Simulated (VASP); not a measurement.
# Ta3N (P-3m1) in VASP: notebook

Aim: see how the results for Ta3N move with the level of theory and the settings. Levels: BLYP+D3(BJ), BLYP+D4, PBE. Tasks: relaxation of cell and atoms, single point.

All numbers are computed with VASP 6.6.1; they aren't measurements. Logs are shortened: lines on timing, memory, paths and dates and some standing lists are left out, and cuts for length are marked.

## (1) Starting point

The structure is trigonal, space group P-3m1 (No. 164). Conventional cell: a = 3.032 Å, b = 3.032 Å, c = 7.524 Å, α = 90.00°, β = 90.00°, γ = 120.00°. Around Ta (site symmetry 3m) lie 3 N at 2.19 Å. Around Ta (site symmetry -3m) lie 12 Ta at 3.01 to 3.03 Å. N (site symmetry -3m) has 6 Ta at 2.19 Å as nearest neighbours.

The cell comes from a database or a generator and needn't be the stable form of this composition.

## (2) Relaxation of cell and atoms, BLYP+D3(BJ)

Input file INCAR:

```
PREC = Accurate
ENCUT = 600
EDIFF = 1E-6
ISMEAR = -1
SIGMA = 0.05
LREAL = F
LASPH = T
NELM = 100
ALGO = Fast
ISIF = 3
LWAVE = F
LCHARG = F
GGA = B5
ALDAX = 1.0
AGGAX = 1.0
AGGAC = 1.0
ALDAC = 0.0
IVDW = 12
VDW_S6 = 1.0
VDW_S8 = 2.6996
VDW_A1 = 0.4298
VDW_A2 = 4.2359
IBRION = 2
NSW = 60
EDIFFG = -0.02
```

Input file KPOINTS:

```
Automatic mesh
0
Gamma
  7 7 3
```

Input file POSCAR:

```
Ta3N
1.0
    3.0322239879      0.0000000000      0.0000000000
   -1.5161119940      2.6259830035      0.0000000000
    0.0000000000      0.0000000000      7.5241370000
Ta N
3 1
Direct
    0.6666666667      0.3333333333      0.8260700000
    0.3333333333      0.6666666667      0.1739300000
    0.0000000000      0.0000000000      0.5000000000
    0.0000000000      0.0000000000      0.0000000000
```

Potentials or basis: VASP PAW PBE potentials, release 64 (Ta_pv, N).

Started as:

```
$ cat potpaw_PBE.64/Ta_pv/POTCAR potpaw_PBE.64/N/POTCAR > POTCAR
$ mpirun -np 1 vasp_std > vasp.out
```

OUTCAR:

```text
PREC = Accurate
   ENCUT = 600
   EDIFF = 1E-6
   ISMEAR = -1
   LREAL = F
   LASPH = T
   NELM = 100
   ISIF = 3
   GGA = B5
   IVDW = 12
   IBRION = 2
   NSW = 60
   EDIFFG = -0.02
 IVDW          = 12

 ion  position               nearest neighbor table
   1  0.667  0.333  0.826-   4 2.19   4 2.19   4 2.19   3 3.01   3 3.01   3 3.01   2 3.15   2 3.15
                             2 3.15
   2  0.333  0.667  0.174-   4 2.19   4 2.19   4 2.19   3 3.01   3 3.01   3 3.01   1 3.15   1 3.15
                             1 3.15
   3  0.000  0.000  0.500-   1 3.01   2 3.01   1 3.01   2 3.01   1 3.01   2 3.01
   4  0.000  0.000  0.000-   1 2.19   2 2.19   1 2.19   2 2.19   1 2.19   2 2.19

  LATTYP: Found a hexagonal cell.
 ALAT       =     3.0322239879
 C/A-ratio  =     2.4813922158

  Lattice vectors:

 A1 = (   3.0322239879,   0.0000000000,   0.0000000000)
 A2 = (  -1.5161119940,   2.6259830035,   0.0000000000)
 A3 = (   0.0000000000,   0.0000000000,   7.5241370000)

Analysis of symmetry for initial positions (statically):
=====================================================================
 Subroutine PRICEL returns:
 Original cell was already a primitive cell.

 Routine SETGRP: Setting up the symmetry group for a
 hexagonal supercell.

 Subroutine GETGRP returns: Found 12 space group operations
 (whereof 12 operations were pure point group operations)
 out of a pool of 24 trial point group operations.

The static configuration has the point symmetry D_3d.

Analysis of symmetry for dynamics (positions and initial velocities):
=====================================================================
 Subroutine PRICEL returns:
 Original cell was already a primitive cell.

 Routine SETGRP: Setting up the symmetry group for a
 hexagonal supercell.

 Subroutine GETGRP returns: Found 12 space group operations
 (whereof 12 operations were pure point group operations)
 out of a pool of 24 trial point group operations.

The dynamic configuration has the point symmetry D_3d.

 Subroutine INISYM returns: Found 12 space group operations
 (whereof 12 operations are pure point group operations),
 and found     1 'primitive' translations

----------------------------------------------------------------------------------------

                                     Primitive cell

  volume of cell :      59.9115

  direct lattice vectors                    reciprocal lattice vectors
     3.032223988  0.000000000  0.000000000     0.329790940  0.190404888  0.000000000
    -1.516111994  2.625983004  0.000000000     0.000000000  0.380809776  0.000000000
     0.000000000  0.000000000  7.524137000     0.000000000  0.000000000  0.132905608

  length of vectors
     3.032223988  3.032223988  7.524137000     0.380809776  0.380809776  0.132905608

  position of ions in fractional coordinates (direct lattice)
     0.666666667  0.333333333  0.826070000
     0.333333333  0.666666667  0.173930000
     0.000000000  0.000000000  0.500000000
     0.000000000  0.000000000  0.000000000

  ion indices of the primitive-cell ions
   primitive index   ion index
                 1           1
                 2           2
                 3           3
                 4           4

----------------------------------------------------------------------------------------

 KPOINTS: Automatic mesh

Automatic generation of k-mesh.
 Grid dimensions read from file:
 generate k-points for:    7    7    3

 Generating k-lattice:

  Cartesian coordinates                     Fractional coordinates (reciprocal lattice)
     0.047112991  0.027200698  0.000000000     0.142857143  0.000000000  0.000000000
     0.000000000  0.054401397  0.000000000     0.000000000  0.142857143  0.000000000
     0.000000000  0.000000000  0.044301869     0.000000000  0.000000000  0.333333333

  Length of vectors
     0.054401397  0.054401397  0.044301869

  Shift w.r.t. Gamma in fractional coordinates (k-lattice)
     0.000000000  0.000000000  0.000000000

 Subroutine IBZKPT returns following result:
 ===========================================

 Found     20 irreducible k-points:

 Following reciprocal coordinates:
            Coordinates               Weight
  0.000000  0.000000  0.000000      1.000000
  0.142857 -0.000000  0.000000      6.000000
  0.285714 -0.000000  0.000000      6.000000
  0.428571 -0.000000  0.000000      6.000000
  0.142857  0.142857  0.000000      6.000000
  0.285714  0.142857  0.000000     12.000000
[... 12 lines left out ...]
  0.428571  0.142857  0.333333     12.000000
  0.285714  0.285714  0.333333     12.000000
   k-points           NKPTS =     20   k-points in BZ     NKDIM =     20   number of bands    NBANDS=     23
   number of dos      NEDOS =    301   number of ions     NIONS =      4
   total plane-waves  NPLWV =  34560
   dimension x,y,z NGX =    24 NGY =   24 NGZ =   60
   dimension x,y,z NGXF=    48 NGYF=   48 NGZF=  120
   ions per type =               3   1
   NGX,Y,Z   is equivalent  to a cutoff of  13.16, 13.16, 13.26 a.u.
   NGXF,Y,Z  is equivalent  to a cutoff of  26.32, 26.32, 26.51 a.u.
 SYSTEM =  unknown system
   PREC   = accura    normal or accurate (medium, high low for compatibility)
   ISTART =      0    job   : 0-new  1-cont  2-samecut
   ICHARG =      2    charge: 1-file 2-atom 10-const
   ISPIN  =      1    spin polarized calculation?
   LNONCOLLINEAR =      F non collinear calculations
   LSORBIT =      F    spin-orbit coupling
   LASPH  =      T    aspherical Exc in radial PAW
   ENCUT  =  600.0 eV  44.10 Ry    6.64 a.u.   6.06  6.06 15.03*2*pi/ulx,y,z
   NELM   =    100;   NELMIN=  2; NELMDL= -5     # of ELM steps
   EDIFF  = 0.1E-05   stopping-criterion for ELM
   LREAL  =      F    real-space projection
   EDIFFG = -.2E-01   stopping-criterion for IOM
   NSW    =     60    number of steps for IOM
   IBRION =      2    ionic relax: 0-MD 1-quasi-New 2-CG
   NFREE  =      1    steps in history (QN), initial steepest desc. (CG)
   ISIF   =      3    stress and relaxation
   ISYM   =      2    0-nonsym 1-usesym 2-fastsym
   POTIM  = 0.5000    time-step for ionic-motion
   TEBEG  =    0.0;   TEEND  =   0.0 temperature during run
   PSTRESS=    0.0 pullay stress
   NELECT =      38.0000    total number of electrons
   NUPDOWN=      -1.0000    fix difference up-down
   EMIN   =  10.00;   EMAX   =-10.00  energy-range for DOS
   EFERMI =   0.00;   METHOD = LEGACY
   ISMEAR =    -1;   SIGMA  =   0.05  broadening in eV -4-tet -1-fermi 0-gaus
   EFERMI_NEDOS =   21; number of points for ismear=-14 and -15
   IALGO  =     68    algorithm
   IMIX   =      4    mixing-type and parameters
     AMIX     =   0.40;   BMIX     =  1.00
     AMIX_MAG =   1.60;   BMIX_MAG =  1.00
  volume/ion in A,a.u.               =      14.98       101.08
  Fermi-wavevector in a.u.,A,eV,Ry     =   1.406585  2.658061 26.918884  1.978482
  Thomas-Fermi vector in A             =   2.528931
   LORBIT       =      0    0 simple, 1 ext, 2 COOP (PROOUT), +10 PAW based schemes
   GGA     = B5    functional components
   LHFCALC =     F    Hartree Fock is set to
   AEXX    =    0.0000 exact exchange contribution
   IVDW    =    12    specifies the selected vdW correction
   LEPSILON=     F    determine dielectric tensor
   LRPA    =     F    only Hartree local field effects (RPA)
 conjugate gradient relaxation of ions
 non-spin polarized calculation
 RMM-DIIS sequential band-by-band and
  energy-cutoff  :      600.00
  volume of cell :       59.91
 maximum number of plane-waves:      2022
   NGX = 13   NGY = 13   NGZ = 31

--------------------------------------- Ionic step        1  -------------------------------------------

 number of electron      37.9999999 magnetization

 Free energy of the ion-electron system (eV)
  ---------------------------------------------------
  ext. energy  EPLUGINS =         0.00000000
  ---------------------------------------------------
  free energy    TOTEN  =       -40.51911589 eV

  energy without entropy =      -40.48916653  energy(sigma->0) =      -40.50414121

------------------------ aborting loop because EDIFF is reached ----------------------------------------

 Edisp (eV)   -5.23982

 E8    (eV) :    -4.0851

  FORCE on cell =-STRESS in cart. coord.  units (eV):
  Direction    XX          YY          ZZ          XY          YZ          ZX
  --------------------------------------------------------------------------------------
  -------------------------------------------------------------------------------------
  Total      -2.59700    -2.59700    -1.69044     0.00000     0.00000    -0.00000
  in kB     -69.45015   -69.45015   -45.20649     0.00000     0.00000    -0.00000
  external pressure =      -61.37 kB  Pullay stress =        0.00 kB
[... 103 lines left out ...]
  FREE ENERGIE OF THE ION-ELECTRON SYSTEM (eV)
  ---------------------------------------------------
  free  energy   TOTEN  =       -45.7908697754 eV

  energy  without entropy=      -45.7616823084  energy(sigma->0) =      -45.77627604

[... ionic steps 4 to 11 ...]

--------------------------------------- Ionic step       12  -------------------------------------------

 number of electron      38.0000004 magnetization

------------------------ aborting loop because EDIFF is reached ----------------------------------------

 Edisp (eV)   -5.40769

 E8    (eV) :    -4.2167
[... 73 lines left out ...]
  energy  without entropy=      -45.7894609876  energy(sigma->0) =      -45.80413800

--------------------------------------- Ionic step       14  -------------------------------------------

 number of electron      38.0000003 magnetization

 Free energy of the ion-electron system (eV)
  ---------------------------------------------------
  ext. energy  EPLUGINS =         0.00000000
  ---------------------------------------------------
  free energy    TOTEN  =       -40.41707687 eV

  energy without entropy =      -40.38777242  energy(sigma->0) =      -40.40242465

 E-fermi :   7.3721     XC(G=0): -12.2019

 val. band max:        7.3379204055   @ k =   0.2857   0.1429   0.0000
 cond. band min:       7.3771654016   @ k =   0.1429  -0.0000   0.3333
 fundamental gap:      0.0392449961
 Fermi energy:         7.3721266736

 k-point     1 :       0.0000    0.0000    0.0000
  band No.  band energies     occupation
      1     -27.5780      2.00000
      2     -27.3675      2.00000
      3     -26.8751      2.00000
      4     -26.8751      2.00000
      5     -26.8577      2.00000
      6     -26.8577      2.00000
[... 544 lines left out ...]
  FREE ENERGIE OF THE ION-ELECTRON SYSTEM (eV)
  ---------------------------------------------------
  free  energy   TOTEN  =       -45.8188391514 eV

  energy  without entropy=      -45.7895346966  energy(sigma->0) =      -45.80418692

 reached required accuracy - stopping structural energy minimisation
```

Wall time 5.8 min (1 thread of Intel Xeon Platinum 8488C (Sapphire Rapids), shared host); peak memory 0.21 GiB.

Results:

```yaml
Free_energy: -45.8188 eV
Relaxed_volume: 14.55 Å³/atom
Relaxed_cell: a = 2.966 Å, b = 2.966 Å, c = 7.636 Å, α = 90.00°, β = 90.00°, γ = 120.00°
Space_group_after_relaxing_to_0.05_Å: P-3m1 (No. 164)
Energy_gained_by_relaxing: 15.0 meV/atom
Ionic_steps: 14
Pressure_after_relaxing: 0.0 GPa
Band_gap_on_the_k_mesh: none (metal or under the smearing width)
Dispersion_energy_per_atom: -1.350 eV
```

The path:
```tsv
step	energy change (eV)	largest force (eV/Å)	pressure (GPa)	volume (Å³)
1	0.0000	0.1462	-6.14	59.91
2	0.1320	0.7279	17.32	55.07
3	-0.0319	0.3038	0.18	58.39
4	-0.0320	0.3067	0.31	58.35
5	-0.0437	0.1934	0.31	58.27
6	-0.0524	0.3982	0.30	57.98
7	-0.0570	0.0465	0.28	58.12
8	-0.0578	0.1314	0.28	58.09
9	-0.0582	0.0417	-0.66	58.30
10	-0.0596	0.0808	-0.23	58.20
11	-0.0595	0.0350	0.73	58.02
12	-0.0598	0.0304	0.20	58.12
13	-0.0599	0.0162	-0.15	58.22
14	-0.0599	0.0013	-0.04	58.18
```

Final structure:
```xyz
4
Lattice="2.9661 0.0000 0.0000 -1.4831 2.5687 0.0000 0.0000 0.0000 7.6363" Properties=species:S:1:pos:R:3 pbc="T T T"
Ta    1.4831    0.8563    6.2711
Ta    0.0000    1.7125    1.3652
Ta    0.0000    0.0000    3.8182
N     0.0000    0.0000    7.6363
```

Caveat: the PAW data sets were made with another functional, which shifts forces and pressure a little; pairwise dispersion overbinds metals, which lowers pressure and volume. Spin-orbit coupling is left out, which matters for the levels of Ta.

(Part 1 of 2 ends here.)

The «fundamental gap» in VASP's log is the distance between the sampled levels on either side of the Fermi energy, which even a metal has on a finite mesh.

In VASP's log, the TOTEN of an electronic step leaves out the dispersion correction, which the final TOTEN includes.
